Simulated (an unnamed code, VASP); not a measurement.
# Cross-check of Mo2N between VASP and the unnamed code, part 2 of 2

Wanted: the spread between two codes on one cell, functional and k mesh. The cell is taken from a series of runs on this material, whose earlier steps may have relaxed, scaled, displaced or heated it; both programs get it as it stands.

VASP 6.6.1 and the unnamed code.

So far: Set-up; the unnamed code: zone-centre phonons, PBE.

## 3. VASP: zone-centre phonons, PBE

Level of this step: PBE, no spin polarisation; plane waves and PAW (N, Mo_sv) (VASP).

The same cell, functional, mesh and smearing now go to VASP, with its own data sets.

Lines of VASP's logs that name or quote its potential files are left out.

The input, INCAR:

```
SYSTEM = Mo2N
PREC = Accurate
ENCUT = 600
EDIFF = 1E-08
NELM = 120
ISMEAR = 1
SIGMA = 0.2
LREAL = .FALSE.
ALGO = Normal
GGA = PE
NBANDS = 22
LASPH = .TRUE.
LORBIT = 11
LWAVE = .FALSE.
LCHARG = .FALSE.
ISIF = 2
LDIPOL = .TRUE.
IDIPOL = 3
DIPOL = 0.5 0.5 0.35
LVHAR = .TRUE.
IBRION = 8
GGA_COMPAT = .FALSE.
NELMDL = -8
KPAR = 2
```

The input, POSCAR:

```
Mo2N
1.0
    2.8011454422      0.0000000000      0.0000000000
   -1.4005727211      2.3773458504      0.0000000000
    0.0000000000      0.0000000000     28.6000000000
N Mo
1 2
Direct
    0.0000000000      0.0000000000      0.3496503497
    0.3359409353      0.6718818706      0.3991721001
    0.6640590647      0.3281181294      0.3001285993
```

The input, KPOINTS:

```
Automatic mesh
0
Gamma
18 18 1
0 0 0
```

The projector-augmented-wave data sets are N and Mo_sv (PBE family, release 64).

The run is started by

```console
$ mpirun -np 2 vasp_std
```

Numbers of over 12 decimals in the logs are rounded to 6 here.

The program printed:

```text
[banner, memory and clock lines left out]
running    2 mpi-ranks, on    1 nodes
 distrk:  each k-point on    1 cores,    2 groups
 distr:  one band on    1 cores,    1 groups

 POSCAR found type information on POSCAR N Mo
 POSCAR found :  2 types and       3 ions
 LDA part: xc-table for (Slater+PW92), standard interpolation
 POSCAR, INCAR and KPOINTS ok, starting setup
 FFT: planning ... GRIDC
 FFT: planning ... GRID_SOFT
 FFT: planning ... GRID
 WAVECAR not read
 entering main loop
       N       E                     dE             d eps       ncg     rms          rms(c)
DAV:   1     0.323070586044E+03    0.32307E+03   -0.19736E+04  5268   0.135E+03
DAV:   2    -0.108236707880E+02   -0.33389E+03   -0.32193E+03  5022   0.362E+02
DAV:   3    -0.310096452266E+02   -0.20186E+02   -0.19245E+02  5154   0.796E+01
DAV:   4    -0.317220373602E+02   -0.71239E+00   -0.69035E+00  4956   0.135E+01
DAV:   5    -0.317461709103E+02   -0.24134E-01   -0.24056E-01  5062   0.206E+00
DAV:   6    -0.317471647219E+02   -0.99381E-03   -0.99348E-03  5314   0.331E-01
DAV:   7    -0.317471764499E+02   -0.11728E-04   -0.11728E-04  5060   0.365E-02
DAV:   8    -0.317471767507E+02   -0.30088E-06   -0.30078E-06  5194   0.521E-03    0.292E+01
DAV:   9    -0.285495947639E+02    0.31976E+01   -0.21795E+01  4734   0.318E+01    0.836E+00
DAV:  10    -0.281960712322E+02    0.35352E+00   -0.39351E+00  4644   0.126E+01    0.670E+00
DAV:  11    -0.280270001151E+02    0.16907E+00   -0.87859E-01  4656   0.687E+00    0.548E-01
DAV:  12    -0.280250410111E+02    0.19591E-02   -0.39720E-02  4478   0.165E+00    0.250E-01
DAV:  13    -0.280241973562E+02    0.84365E-03   -0.29472E-03  5252   0.413E-01    0.824E-02
DAV:  14    -0.280239669119E+02    0.23044E-03   -0.51473E-04  4954   0.160E-01    0.470E-02
[...]
DAV:  22    -0.280241395012E+02   -0.14949E-04   -0.91199E-07  3522   0.253E-03    0.442E-04
DAV:  23    -0.280241443769E+02   -0.48758E-05   -0.16921E-07  3742   0.140E-03    0.326E-04
DAV:  24    -0.280241477620E+02   -0.33851E-05   -0.11902E-07  3478   0.720E-04    0.113E-04
DAV:  25    -0.280241488270E+02   -0.10650E-05   -0.38850E-08  3172   0.383E-04    0.533E-05
DAV:  26    -0.280241490146E+02   -0.18756E-06   -0.37799E-09  2836   0.164E-04    0.209E-05
DAV:  27    -0.280241490584E+02   -0.43892E-07   -0.46997E-10  2600   0.776E-05    0.440E-06
DAV:  28    -0.280241490705E+02   -0.12085E-07   -0.39170E-11  2554   0.435E-05    0.336E-06
DAV:  29    -0.280241490753E+02   -0.47817E-08    0.15455E-10  2314   0.294E-05
   1 F= -.28024149E+02 E0= -.28024013E+02  d E =-.409152E-03
 Linear response reoptimize wavefunctions to high precision
DAV:   1    -0.280241490760E+02   -0.71441E-09    0.24006E-10  2332   0.158E-05
DAV:   2    -0.280241490760E+02    0.54570E-10    0.26180E-10  2110   0.640E-06
 Linear response DOF=           6
 Linear response progress:
  Degree of freedom:   1/  6
       N       E                     dE             d eps       ncg     rms          rms(c)
RMM:   1    -0.238122320055E+00   -0.23812E+00    0.33836E-02  8478   0.230E+00
RMM:   2    -0.224225520720E+00    0.13897E-01   -0.18964E-02  6338   0.584E-01    0.252E-01
RMM:   3    -0.225417814244E+00   -0.11923E-02   -0.30327E-03  6916   0.201E-01    0.134E-01
RMM:   4    -0.226974688452E+00   -0.15569E-02   -0.69110E-04  6609   0.128E-01    0.266E-02
RMM:   5    -0.227016681032E+00   -0.41993E-04   -0.59261E-05  7540   0.333E-02    0.613E-03
RMM:   6    -0.226975068917E+00    0.41612E-04   -0.48913E-06  7266   0.801E-03    0.193E-03
RMM:   7    -0.226971843632E+00    0.32253E-05   -0.40257E-07  7104   0.264E-03    0.460E-04
RMM:   8    -0.226978290040E+00   -0.64464E-05   -0.15916E-07  7668   0.944E-04    0.157E-04
RMM:   9    -0.226977964457E+00    0.32558E-06    0.83640E-08  7637   0.235E-04    0.336E-05
RMM:  10    -0.226977786444E+00    0.17801E-06   -0.24942E-08  7781   0.692E-05    0.131E-05
RMM:  11    -0.226977741872E+00    0.44571E-07   -0.15823E-08  7298   0.268E-05    0.444E-06
RMM:  12    -0.226977734062E+00    0.78106E-08   -0.77678E-09  7212   0.965E-06    0.167E-06
 first order change of Fermi-energy   0.34833E-02
 force on displaced ion       1 direction 1 :  -3.928   0.000   0.000
 Linear response progress:
  Degree of freedom:   2/  6
       N       E                     dE             d eps       ncg     rms          rms(c)
[...]
RMM:  13    -0.270060193966E+00    0.24244E-05   -0.52589E-07  7058   0.867E-04    0.248E-04
RMM:  14    -0.270056246845E+00    0.39471E-05   -0.23930E-07  7425   0.565E-04    0.126E-04
RMM:  15    -0.270054730411E+00    0.15164E-05   -0.19096E-07  7196   0.400E-04    0.456E-05
RMM:  16    -0.270054310304E+00    0.42011E-06    0.64424E-08  7125   0.151E-04    0.244E-05
RMM:  17    -0.270054044477E+00    0.26583E-06    0.25739E-08  7262   0.166E-04    0.191E-05
RMM:  18    -0.270054124163E+00   -0.79686E-07    0.89025E-09  7075   0.643E-05    0.151E-05
RMM:  19    -0.270054434576E+00   -0.31041E-06   -0.34978E-09  7159   0.560E-05    0.166E-05
RMM:  20    -0.270054828502E+00   -0.39393E-06    0.35151E-10  6701   0.604E-05    0.924E-06
RMM:  21    -0.270055051172E+00   -0.22267E-06   -0.90407E-10  6660   0.295E-05    0.420E-06
RMM:  22    -0.270055143928E+00   -0.92756E-07   -0.50227E-09  6241   0.132E-05    0.562E-07
[...]
RMM:   5    -0.528465121797E+00    0.67822E-04   -0.43686E-04 15573   0.905E-02    0.693E-02
RMM:   6    -0.528295080626E+00    0.17004E-03   -0.17624E-04 14087   0.546E-02    0.719E-03
RMM:   7    -0.528420513853E+00   -0.12543E-03   -0.65347E-05 14828   0.239E-02    0.321E-03
RMM:   8    -0.528487414780E+00   -0.66901E-04   -0.78799E-05 14675   0.107E-02    0.135E-03
RMM:   9    -0.528519965356E+00   -0.32551E-04   -0.92703E-05 15806   0.580E-03    0.278E-04
RMM:  10    -0.528519119945E+00    0.84541E-06   -0.79681E-05 16141   0.307E-03    0.164E-04
RMM:  11    -0.528520238093E+00   -0.11181E-05   -0.56973E-05 15766   0.193E-03    0.740E-05
RMM:  12    -0.528520376443E+00   -0.13835E-06   -0.37068E-05 16474   0.124E-03    0.394E-05
RMM:  13    -0.528520814653E+00   -0.43821E-06   -0.24691E-05 15741   0.798E-04    0.386E-05
RMM:  14    -0.528521598782E+00   -0.78413E-06   -0.16183E-05 15171   0.554E-04    0.253E-05
[...]
RMM:  21    -0.528522811223E+00   -0.18030E-06   -0.93313E-07 14855   0.494E-05    0.231E-06
RMM:  22    -0.528522825927E+00   -0.14704E-07   -0.60894E-07 17167   0.298E-05    0.203E-06
RMM:  23    -0.528522832058E+00   -0.61307E-08   -0.43056E-07 15085   0.197E-05    0.144E-06
RMM:  24    -0.528522883188E+00   -0.51131E-07   -0.30501E-07 15525   0.174E-05    0.368E-06
RMM:  25    -0.528522855299E+00    0.27889E-07   -0.19551E-07 11996   0.113E-05    0.166E-06
RMM:  26    -0.528522841591E+00    0.13709E-07   -0.15497E-07  9397   0.795E-06    0.894E-07
RMM:  27    -0.528522833169E+00    0.84217E-08   -0.11179E-07  9451   0.622E-06    0.276E-07
RMM:  28    -0.528522829191E+00    0.39776E-08   -0.81506E-08  7638   0.464E-06    0.326E-07
 first order change of Fermi-energy  -0.22393E-02
 force on displaced ion       2 direction 1 :  -3.505   0.025   0.005
 Linear response progress:
  Degree of freedom:   5/  6
       N       E                     dE             d eps       ncg     rms          rms(c)
RMM:   1    -0.726916591541E+00   -0.72692E+00    0.37402E+00  4199   0.206E+01
RMM:   2    -0.527991306090E+00    0.19893E+00   -0.29846E-01  5848   0.379E+00    0.202E-01
RMM:   3    -0.525892308745E+00    0.20990E-02   -0.11780E-02  7822   0.627E-01    0.110E-01
[... 14 lines left out ...]
RMM:  18    -0.524187882198E+00   -0.35898E-08   -0.26487E-07  9079   0.778E-05    0.315E-06
RMM:  19    -0.524187924945E+00   -0.42747E-07   -0.22542E-07  8378   0.546E-05    0.337E-06
RMM:  20    -0.524187908254E+00    0.16691E-07   -0.13319E-07  6597   0.368E-05    0.636E-06
RMM:  21    -0.524187902610E+00    0.56443E-08   -0.10310E-07  6825   0.263E-05    0.597E-06
RMM:  22    -0.524187976488E+00   -0.73878E-07   -0.66659E-08  9453   0.233E-05    0.240E-06
RMM:  23    -0.524187974660E+00    0.18285E-08   -0.45034E-08  5987   0.130E-05    0.302E-06
 first order change of Fermi-energy  -0.31360E-01
 force on displaced ion       2 direction 2 :   0.000  -3.817  -0.238
 Linear response progress:
  Degree of freedom:   6/  6
       N       E                     dE             d eps       ncg     rms          rms(c)
RMM:   1    -0.124616069121E+01   -0.12462E+01    0.38006E+00  5225   0.206E+01
RMM:   2    -0.108324353979E+01    0.16292E+00   -0.88797E-01  5928   0.417E+00    0.232E+00
RMM:   3    -0.509078367638E+01   -0.40075E+01   -0.16720E+00  8148   0.669E+00    0.113E+01
RMM:   4    -0.799515972127E+00    0.42913E+01   -0.16235E+00  8476   0.533E+00    0.602E-01
RMM:   5    -0.786996548914E+00    0.12519E-01   -0.54758E-02  7943   0.110E+00    0.167E-01
RMM:   6    -0.787988118183E+00   -0.99157E-03   -0.59941E-03  8623   0.354E-01    0.687E-02
RMM:   7    -0.788466768425E+00   -0.47865E-03   -0.38009E-04  8350   0.142E-01    0.451E-02
RMM:   8    -0.788723173706E+00   -0.25641E-03   -0.19473E-04  8562   0.722E-02    0.169E-02
RMM:   9    -0.788878855394E+00   -0.15568E-03   -0.30378E-05  8360   0.339E-02    0.903E-03
RMM:  10    -0.789043157954E+00   -0.16430E-03   -0.82662E-05  7973   0.208E-02    0.428E-03
RMM:  11    -0.789076341105E+00   -0.33183E-04   -0.26922E-05  8717   0.112E-02    0.189E-03
RMM:  12    -0.789112062819E+00   -0.35722E-04   -0.23852E-05  7433   0.843E-03    0.106E-03
RMM:  13    -0.789115285465E+00   -0.32226E-05   -0.19409E-05  8123   0.478E-03    0.609E-04
RMM:  14    -0.789102180600E+00    0.13105E-04   -0.76231E-06  7576   0.314E-03    0.700E-04
[...]
RMM:  27    -0.789075445219E+00    0.27466E-07   -0.75997E-08  7170   0.158E-05    0.127E-06
RMM:  28    -0.789075440703E+00    0.45156E-08   -0.12695E-07  5773   0.116E-05    0.115E-06
RMM:  29    -0.789075455760E+00   -0.15057E-07   -0.82124E-08  4476   0.908E-06    0.168E-06
RMM:  30    -0.789075426281E+00    0.29479E-07   -0.11431E-07  8518   0.900E-06    0.243E-07
RMM:  31    -0.789075421046E+00    0.52349E-08   -0.10356E-07  3415   0.586E-06    0.178E-07
RMM:  32    -0.789075423355E+00   -0.23087E-08   -0.11691E-07  2882   0.506E-06    0.174E-07
RMM:  33    -0.789075416831E+00    0.65241E-08   -0.10926E-07  4252   0.481E-06    0.157E-07
RMM:  34    -0.789075418165E+00   -0.13343E-08   -0.11300E-07  2646   0.409E-06    0.593E-08
 first order change of Fermi-energy  -0.40725E+00
 force on displaced ion       2 direction 3 :   0.000  -0.223 -44.119
 Linear response finished
```

Hardware: 2 MPI ranks of Intel Xeon Platinum 8559C (Emerald Rapids), shared host.

From OUTCAR (step 3):

```text
ion  position               nearest neighbor table
   1  0.000  0.000  0.350-   3 2.13   2 2.13   3 2.14   3 2.14   2 2.14   2 2.14
   2  0.336  0.672  0.399-   1 2.13   1 2.14   1 2.14   3 3.23   3 3.26   3 3.26
   3  0.664  0.328  0.300-   1 2.13   1 2.14   1 2.14   2 3.23   2 3.26   2 3.26

  LATTYP: Found a base centered orthorhombic cell.
 ALAT       =     2.8011454422
 B/A-ratio  =     1.6974097914
 C/A-ratio  =    10.2101088966

 Subroutine GETGRP returns: Found  4 space group operations
 (whereof  2 operations were pure point group operations)

The static configuration has the point symmetry C_1h.
 The point group associated with its full space group is C_2h.

 Found     91 irreducible k-points:

   k-points           NKPTS =     91   k-points in BZ     NKDIM =     91   number of bands    NBANDS=     22

   dimension x,y,z NGX =    24 NGY =   24 NGZ =  240
   dimension x,y,z NGXF=    48 NGYF=   48 NGZF=  480

   ENCUT  =  600.0 eV  44.10 Ry    6.64 a.u.   5.59  5.51 57.12*2*pi/ulx,y,z

   NELECT =      33.0000    total number of electrons

 k-points in reciprocal lattice and weights: Automatic mesh
   0.00000000  0.00000000  0.00000000       0.003
   0.05555556 -0.00000000  0.00000000       0.012
   0.11111111 -0.00000000  0.00000000       0.012
   0.16666667  0.00000000  0.00000000       0.012
   0.22222222  0.00000000  0.00000000       0.012
   0.27777778  0.00000000  0.00000000       0.012
   0.33333333 -0.00000000  0.00000000       0.012
   0.38888889 -0.00000000  0.00000000       0.012
   0.44444444  0.00000000  0.00000000       0.012
[...]
0.11111111  0.44444444  0.00000000       0.006
   0.00000000  0.50000000  0.00000000       0.003

 dipolmoment           0.000000      0.000000     -0.000000 electrons x Angstroem

 average (electrostatic) potential at core
       1 -72.0999       2 -83.7895       3 -83.7895

  Total        0.3815645      1.5214743      0.0608886      0.0000000     -0.0001446      0.0000000
  in kB        3.2098477     12.7991505      0.5122154      0.0000000     -0.0012166      0.0000000
  external PRESSURE =       5.5070712 kB  Pullay stress =       0.0000000 kB

  energy-cutoff  :      600.00
  volume of cell :      190.46
      direct lattice vectors                 reciprocal lattice vectors
     2.801145442  0.000000000  0.000000000     0.356996815  0.210318579  0.000000000
    -1.400572721  2.377345850  0.000000000     0.000000000  0.420637157  0.000000000
     0.000000000  0.000000000 28.600000000     0.000000000  0.000000000  0.034965035

 POSITION                                       TOTAL-FORCE (eV/Angst)
 -----------------------------------------------------------------------------------
      0.00000      0.00000     10.00000         0.000000     -0.000000      0.000000
      0.00000      1.59730     11.41632         0.000000      0.000038      0.043756
      1.40057      0.78005      8.58368        -0.000000     -0.000038     -0.043756
 -----------------------------------------------------------------------------------
    total drift:                                0.000000      0.000001     -0.000072

 Eigenvectors and eigenvalues of the dynamical matrix
 ----------------------------------------------------

   1 f  =   20.032690 THz   125.869105 2PiTHz  668.218618 cm-1    82.848512 meV
             X         Y         Z           dx          dy          dz
      0.000000  0.000000 10.000000     0.000000   -0.003490   -0.529690
      0.000000  1.597296 11.416322     0.000000    0.000717    0.599756
      1.400573  0.780050  8.583678    -0.000000    0.000717    0.599756

   2 f  =    8.920764 THz    56.050811 2PiTHz  297.564647 cm-1    36.893298 meV
             X         Y         Z           dx          dy          dz
      0.000000  0.000000 10.000000    -0.000000    0.965732   -0.000085
      0.000000  1.597296 11.416322     0.000000   -0.183500    0.002991
      1.400573  0.780050  8.583678     0.000000   -0.183500    0.002991

   3 f  =    8.576192 THz    53.885801 2PiTHz  286.070960 cm-1    35.468263 meV
             X         Y         Z           dx          dy          dz
      0.000000  0.000000 10.000000    -0.965492   -0.000000    0.000000
      0.000000  1.597296 11.416322     0.184153    0.000000    0.000000
      1.400573  0.780050  8.583678     0.184153    0.000000    0.000000

   4 f  =    5.774698 THz    36.283498 2PiTHz  192.623191 cm-1    23.882221 meV
             X         Y         Z           dx          dy          dz
      0.000000  0.000000 10.000000    -0.000000    0.000000    0.000000
      0.000000  1.597296 11.416322     0.000000    0.037890    0.706091
      1.400573  0.780050  8.583678    -0.000000   -0.037890   -0.706091

   5 f  =    3.746018 THz    23.536928 2PiTHz  124.953724 cm-1    15.492280 meV
             X         Y         Z           dx          dy          dz
      0.000000  0.000000 10.000000    -0.000000   -0.000000   -0.000000
      0.000000  1.597296 11.416322     0.000000    0.706091   -0.037890
      1.400573  0.780050  8.583678    -0.000000   -0.706091    0.037890

   6 f  =    3.587307 THz    22.539714 2PiTHz  119.659678 cm-1    14.835903 meV
             X         Y         Z           dx          dy          dz
      0.000000  0.000000 10.000000     0.000000    0.000000   -0.000000
      0.000000  1.597296 11.416322     0.707107   -0.000000   -0.000000
      1.400573  0.780050  8.583678    -0.707107    0.000000   -0.000000

   7 f/i=    0.003073 THz     0.019309 2PiTHz    0.102509 cm-1     0.012709 meV
             X         Y         Z           dx          dy          dz
      0.000000  0.000000 10.000000     0.260432   -0.000000    0.000000
      0.000000  1.597296 11.416322     0.682706   -0.000000    0.000000
      1.400573  0.780050  8.583678     0.682706   -0.000000    0.000000

   8 f/i=    0.011714 THz     0.073599 2PiTHz    0.390725 cm-1     0.048444 meV
             X         Y         Z           dx          dy          dz
      0.000000  0.000000 10.000000    -0.000000   -0.259510    0.000028
      0.000000  1.597296 11.416322    -0.000000   -0.682882    0.000073
      1.400573  0.780050  8.583678    -0.000000   -0.682882    0.000073

   9 f/i=   18.614991 THz   116.961439 2PiTHz  620.929269 cm-1    76.985383 meV
             X         Y         Z           dx          dy          dz
      0.000000  0.000000 10.000000     0.000000   -0.002074    0.848191
      0.000000  1.597296 11.416322     0.000000    0.000452    0.374544
      1.400573  0.780050  8.583678     0.000000    0.000452    0.374544

 ELASTIC MODULI CONTR FROM IONIC RELAXATION (kBar)
 Direction    XX          YY          ZZ          XY          YZ          ZX
 --------------------------------------------------------------------------------
 XX        -383.2707   -231.7391   -350.9309     -0.0000     46.7593      0.0000
 YY        -231.7391   -229.4049   -273.9219      0.0000    -54.0055     -0.0000
 ZZ        -350.9309   -273.9219   -364.0069     -0.0000    -14.0762      0.0000
 XY          -0.0000      0.0000     -0.0000    -24.5670      0.0000     55.4702
 YZ          46.7593    -54.0055    -14.0762      0.0000    -81.5233     -0.0000
 ZX           0.0000     -0.0000      0.0000     55.4702     -0.0000   -125.2470
 --------------------------------------------------------------------------------

 vacuum level on the upper side and lower side of the slab         3.440         3.440
```

This run has no spin polarisation, so a moment on Mo, if there is one, isn't seen. Its electron count is odd, so without a moment it is a metal by construction.

## 4. Comparison

Known differences besides the potentials themselves: the unnamed code cuts the interaction across the vacuum, VASP repeats the sheet with a dipole correction (LDIPOL); the cutoff is 420 eV in the unnamed code and 600 eV in VASP. Total energies have different zeros and are not compared.

Both answers:

```
                              quantity  unnamed   VASP  difference
frequency 1 of the sorted lists (cm⁻¹)     0.0  -620.9      +620.9
```

That frequency is where the two lists differ most. Here are all the zone-centre modes by rising frequency (cm⁻¹; imaginary ones negative). Three are rigid translations and should lie at zero:

```
program                                                         modes
 unnamed      0.0, 0.0, 0.0, 119.5, 124.4, 192.3, 284.3, 296.5, 577.8
   VASP  -620.9, -0.4, -0.1, 119.7, 125.0, 192.6, 286.1, 297.6, 668.2
```

Not compared: the zone-centre modes one by one (VASP has an acoustic mode far from zero). Where the cell holds vacuum, a pressure given here is an average over it and none of the material.

## 5. What came out

```yaml
difference_in_frequency_1_of_the_sorted_lists_zone_centre_phonons_pbe: 621 cm⁻¹
```

What this shows: The difference in frequency 1 of the sorted lists is 621 cm⁻¹ (zone-centre phonons, PBE). What causes the difference of the zone-centre phonons, PBE pair stays open here. How closely two codes agree says nothing of how well the functional describes the real material.

## A fault in the set-up: the dipole correction in a response run

The input of VASP's phonon run in step 3 combines linear response (IBRION = 8) with the dipole correction (LDIPOL). VASP doesn't warn of that, but in this version the combination can spoil the modes that move atoms along the normal. The modes show it: a free slab can be moved in any direction at no cost, so three of them must be zero, yet only two lie within 10 cm⁻¹ of zero.

The rerun leaves the dipole correction out. Changes to INCAR:

```diff
-LDIPOL = .TRUE.
-IDIPOL = 3
-DIPOL = 0.5 0.5 0.35
-LVHAR = .TRUE.
-KPAR = 2
+KPAR = 16
```

KPAR shares the k points among the ranks. Before and after:

| run | LDIPOL |
| --- | --- |
| first run | on |
| rerun | off |
| finite displacements | on |

The modes in cm⁻¹, with imaginary ones negative and each column sorted, so that a row need not be the same vibration throughout:

| no. | first run | rerun | finite displacements | unnamed code, unchanged |
| --- | --- | --- | --- | --- |
| 1 | -620.9 | -0.6 | -0.1 | 0.0 |
| 2 | -0.4 | -0.1 | -0.1 | 0.0 |
| 3 | -0.1 | -0.1 | 0.0 | 0.0 |
| 4 | 119.7 | 119.7 | 119.6 | 119.5 |
| 5 | 125.0 | 124.9 | 124.5 | 124.4 |
| 6 | 192.6 | 192.8 | 192.8 | 192.3 |
| 7 | 286.1 | 286.1 | 285.2 | 284.3 |
| 8 | 297.6 | 297.5 | 297.2 | 296.5 |
| 9 | 668.2 | 579.4 | 579.7 | 577.8 |

Finite displacements (IBRION = 6) are an independent check, and do work with the dipole correction. Row by row, the rerun and that check differ by at most 0.9 cm⁻¹. The first run was on 2 MPI ranks of Intel Xeon Platinum 8559C (Emerald Rapids), shared host. The new runs used another build of VASP 6.6.1, on 16 MPI ranks of AMD EPYC (Zen 3) in a virtual machine, shared host.

Row by row, the first run and the rerun differ most at no. 1 (-620.9 against -0.6 cm⁻¹) and no. 9 (668.2 against 579.4 cm⁻¹). Row by row, the rerun and the unnamed code differ by at most 1.9 cm⁻¹. The new values replace the first ones. The other numbers above are still those of the first settings.

[Lines on the potential files, build, host, timing and source positions are cut from VASP's logs without a mark.]

[Logs are printed without paths, hosts, clocks, repeated set-up lines and the standing remarks that a program may print on its own settings, such as how far it seeks lower states.]

[Hosts, paths, dates, database ids (printed as entryN), source tags and the programs' standing remarks are cut or masked in the printed files.]

[VASP runs that did not converge can be left out without a line of their own.]
